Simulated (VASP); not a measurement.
# LiF (Fm-3m) in VASP: further runs

LiF is run at these levels: r2SCAN; tasks: phonons.

All numbers are computed with VASP 6.6.1; they aren't measurements. Logs are shortened: lines on timing, memory, paths and dates and some standing lists are left out, and cuts for length are marked.

## 1. The cell of the first run

The structure is cubic, space group Fm-3m (No. 225). Conventional cell: a = 3.963 Å, b = 3.963 Å, c = 3.963 Å, α = 90.00°, β = 90.00°, γ = 90.00°. Li (site symmetry m-3m) has 6 F at 1.98 Å within 2.6 Å. F (site symmetry m-3m) has 6 Li at 1.98 Å within 2.6 Å.

## 2. Phonons, r2SCAN (volume scaled by 0.980)

INCAR

```
SYSTEM = LiF
ALGO = Normal
EDIFF = 1E-8
ENCUT = 520
IBRION = 6
ISIF = 2
ISMEAR = 0
LASPH = .True.
LCHARG = .False.
LMIXTAU = .True.
LREAL = .False.
LWAVE = .False.
METAGGA = R2SCAN
NBANDS = 12
NELM = 60
NFREE = 2
NSW = 1
POTIM = 0.015
PREC = Accurate
SIGMA = 0.01
```

KPOINTS

```
k-points
0
Gamma
  8 8 8
  0 0 0
```

POSCAR

```
LiF
1.0
    0.0000000000      1.9815092703      1.9815092703
    1.9815092703      0.0000000000      1.9815092703
    1.9815092703      1.9815092703      0.0000000000
Li F
1 1
Direct
    0.0000000000      0.0000000000      0.0000000000
    0.5000000000      0.5000000000      0.5000000000
```

Potentials or basis: VASP PAW PBE potentials, release 64 (Li_sv, F).

The run is started by

```console
$ cat potpaw_PBE.64/Li_sv/POTCAR potpaw_PBE.64/F/POTCAR > POTCAR
$ mpirun -np 1 vasp_std > vasp.out
```

OUTCAR:

```text
SYSTEM = LiF
   EDIFF = 1E-8
   ENCUT = 520
   IBRION = 6
   ISIF = 2
   ISMEAR = 0
   LASPH = .True.
   LREAL = .False.
   METAGGA = R2SCAN
   NELM = 60
   NFREE = 2
   NSW = 1
   POTIM = 0.015
   PREC = Accurate

 ion  position               nearest neighbor table
   1  0.000  0.000  0.000-   2 1.98   2 1.98   2 1.98   2 1.98   2 1.98   2 1.98
   2  0.500  0.500  0.500-   1 1.98   1 1.98   1 1.98   1 1.98   1 1.98   1 1.98

  LATTYP: Found a face centered cubic cell.
 ALAT       =     3.9630185406

  Lattice vectors:

 A1 = (   0.0000000000,   1.9815092703,   1.9815092703)
 A2 = (   1.9815092703,   0.0000000000,   1.9815092703)
 A3 = (   1.9815092703,   1.9815092703,   0.0000000000)

Analysis of symmetry for initial positions (statically):
=====================================================================
 Subroutine PRICEL returns:
 Original cell was already a primitive cell.

 Routine SETGRP: Setting up the symmetry group for a
 face centered cubic supercell.

 Subroutine GETGRP returns: Found 48 space group operations
 (whereof 48 operations were pure point group operations)
 out of a pool of 48 trial point group operations.

The static configuration has the point symmetry O_h .

Analysis of symmetry for dynamics (positions and initial velocities):
=====================================================================
 Subroutine PRICEL returns:
 Original cell was already a primitive cell.

 Routine SETGRP: Setting up the symmetry group for a
 face centered cubic supercell.

 Subroutine GETGRP returns: Found 48 space group operations
 (whereof 48 operations were pure point group operations)
 out of a pool of 48 trial point group operations.

The dynamic configuration has the point symmetry O_h .

 Subroutine INISYM returns: Found 48 space group operations
 (whereof 48 operations are pure point group operations),
 and found     1 'primitive' translations

[... 152 lines left out ...]
  Total        0.1031472      0.1031472      0.1031472      0.0000000      0.0000000      0.0000000
  in kB       10.6206119     10.6206119     10.6206119      0.0000000      0.0000000      0.0000000
  external PRESSURE =      10.6206119 kB  Pullay stress =       0.0000000 kB
[... 131 lines left out ...]
--------------------------------------- Ionic step        5  -------------------------------------------

 number of electron      10.0000000 magnetization

 Free energy of the ion-electron system (eV)
  ---------------------------------------------------
  ext. energy  EPLUGINS =         0.00000000
  ---------------------------------------------------
  free energy    TOTEN  =       -11.90139216 eV

  energy without entropy =      -11.90139216  energy(sigma->0) =      -11.90139216

 E-fermi :  -1.2678     XC(G=0): -10.8078

 val. band max:       -1.3383181339   @ k =   0.0000   0.0000   0.0000
 cond. band min:       9.4107765018   @ k =   0.0000   0.0000   0.0000
 fundamental gap:     10.7490946358
 Fermi energy:        -1.2678193080

 k-point     1 :       0.0000    0.0000    0.0000
  band No.  band energies     occupation
      1     -43.3079      2.00000
      2     -22.5708      2.00000
      3      -1.3387      2.00000
      4      -1.3383      2.00000
      5      -1.3383      2.00000
      6       9.4108      0.00000
      7      24.6239      0.00000
      8      24.6239      0.00000
      9      24.6358      0.00000
     10      25.4450      0.00000
     11      25.4548      0.00000
     12      25.4553      0.00000
[... 331 lines left out ...]
 k-point    24 :      -0.3750    0.2500    0.1250
  band No.  band energies     occupation
      1     -43.2281      2.00000
      2     -21.9936      2.00000
      3      -3.8002      2.00000
      4      -2.6612      2.00000
      5      -1.8650      2.00000
      6      12.6353      0.00000
      7      16.1269      0.00000
      8      19.6561      0.00000
      9      20.1683      0.00000
     10      28.4172      0.00000
     11      29.8265      0.00000
     12      35.6371      0.00000

 [... further k-points ...]
[... 5 lines left out ...]
  --------------------------------------------------------------------------------------
  -------------------------------------------------------------------------------------
  Total        0.1050383      0.1026580      0.1026580      0.0000000      0.0000000      0.0000000
  in kB       10.8153382     10.5702405     10.5702405      0.0000000      0.0000000      0.0000000
  external PRESSURE =      10.6519397 kB  Pullay stress =       0.0000000 kB
[... 17 lines left out ...]
  FREE ENERGIE OF THE ION-ELECTRON SYSTEM (eV)
  ---------------------------------------------------
  free  energy   TOTEN  =       -11.9013921634 eV

  energy  without entropy=      -11.9013921634  energy(sigma->0) =      -11.90139216

 INTERNAL STRAIN TENSORS FROM DISPLACED ATOMS
 ============================================

 INTERNAL STRAIN TENSOR FOR ION    1 for displacements in x,y,z  (eV/Angst):
          X           Y           Z          XY          YZ          ZX
  --------------------------------------------------------------------------------
  x     0.00000     0.00000     0.00000     0.00000     0.00000     0.00000
  y     0.00000     0.00000     0.00000     0.00000     0.00000     0.00000
  z     0.00000     0.00000     0.00000     0.00000     0.00000     0.00000

 INTERNAL STRAIN TENSOR FOR ION    2 for displacements in x,y,z  (eV/Angst):
          X           Y           Z          XY          YZ          ZX
  --------------------------------------------------------------------------------
  x     0.00000     0.00000     0.00000     0.00000     0.00000     0.00000
  y     0.00000     0.00000     0.00000     0.00000     0.00000     0.00000
  z     0.00000     0.00000     0.00000     0.00000     0.00000     0.00000

 Eigenvectors and eigenvalues of the dynamical matrix
 ----------------------------------------------------

   1 f  =   10.848916 THz    68.165751 2PiTHz  361.880891 cm-1    44.867492 meV
             X         Y         Z           dx          dy          dz
      0.000000  0.000000  0.000000     0.000000    0.858724    0.000000
      1.981509  1.981509  1.981509     0.000000   -0.512439    0.000000
[... 21 lines left out ...]
   6 f/i=    0.085184 THz     0.535229 2PiTHz    2.841444 cm-1     0.352294 meV
             X         Y         Z           dx          dy          dz
      0.000000  0.000000  0.000000     0.000000    0.000000   -0.512439
      1.981509  1.981509  1.981509     0.000000    0.000000   -0.858724

 ELASTIC MODULI CONTR FROM IONIC RELAXATION (kBar)
 Direction    XX          YY          ZZ          XY          YZ          ZX
 --------------------------------------------------------------------------------
 XX           0.0000      0.0000      0.0000      0.0000      0.0000      0.0000
 YY           0.0000      0.0000      0.0000      0.0000      0.0000      0.0000
 ZZ           0.0000      0.0000      0.0000      0.0000      0.0000      0.0000
 XY           0.0000      0.0000      0.0000      0.0000      0.0000      0.0000
 YZ           0.0000      0.0000      0.0000      0.0000      0.0000      0.0000
 ZX           0.0000      0.0000      0.0000      0.0000      0.0000      0.0000
 --------------------------------------------------------------------------------
```

stdout:

```text
POSCAR found type information on POSCAR LiF
 POSCAR found :  2 types and       2 ions
 scaLAPACK will be used
 -----------------------------------------------------------------------------
|                                                                             |
|                                                                             |
|     You enforced a specific xc type in the INCAR file but a different [...] |
|     I HOPE YOU KNOW WHAT YOU ARE DOING!                                     |
|                                                                             |
 -----------------------------------------------------------------------------

 LDA part: xc-table for (None), standard interpolation
 POSCAR, INCAR and KPOINTS ok, starting setup
 FFT: planning ... GRIDC
 FFT: planning ... GRID_SOFT
 FFT: planning ... GRID
 WAVECAR not read
 entering main loop
 Found     2 degrees of freedom:
 Finite differences POTIM= 0.01500 DOF=   2
 bond charge predicted
 Finite differences progress:
 bond charge predicted
 Finite differences progress:
 bond charge predicted
 Finite differences progress:
 bond charge predicted
 Finite differences progress:
```

Wall time 7 min (1 thread of AMD EPYC 7R43 (Zen 3), shared host); peak memory 0.11 GiB.

What came out:

```yaml
Highest_phonon_frequency_at_Γ_LO-TO_splitting_left_out: 362 cm⁻¹
```

Phonon frequencies in cm⁻¹ (negative: imaginary):
```tsv
q point	frequencies
(0.000, 0.000, 0.000)	-3 -3 -3 362 362 362
```

Caveat: the cell wasn't relaxed at this level first, which shifts response properties; the cutoff is under 1.25 times the usual one of these potentials, so pressure, stress and relaxed cells hold a basis-set (Pulay) error; the PAW data sets were made with another functional, which shifts forces and pressure a little.

(Continued in part 2 of 2.)

A closer look at the VASP input:

A setting needs another look in one of the VASP runs behind these results (LiF, r2SCAN, 8×8×8 mesh). r²SCAN is sensitive to the real-space grid, which ENCUT sets, and second derivatives magnify grid errors. So frequencies from ENCUT = 520 eV have to be checked at higher ones.

So the calculation was run again with this line in the INCAR, all else as before:

```
ENCUT = 900
```

A third run, with ENCUT = 1200, tests whether that is enough.

|  | first run | second run | third run |
| --- | --- | --- | --- |
| lowest mode of the calculated cell (cm⁻¹) | -3 | -80 | -26 |
| highest mode of the calculated cell (cm⁻¹) | 362 | 274 | 366 |

A negative frequency stands for an imaginary one. From the first run to the second the highest mode falls by 88 cm⁻¹ (24 %), and in the third it rises by 92 cm⁻¹. So a higher cutoff alone hasn't settled the frequencies, and the later runs aren't shown to be better than the first.

All runs used VASP 6.6.1, the later ones in a build with local bug fixes that don't change this comparison. The second took 136 s on one core of an Intel Xeon 6975P-C, on a shared host.
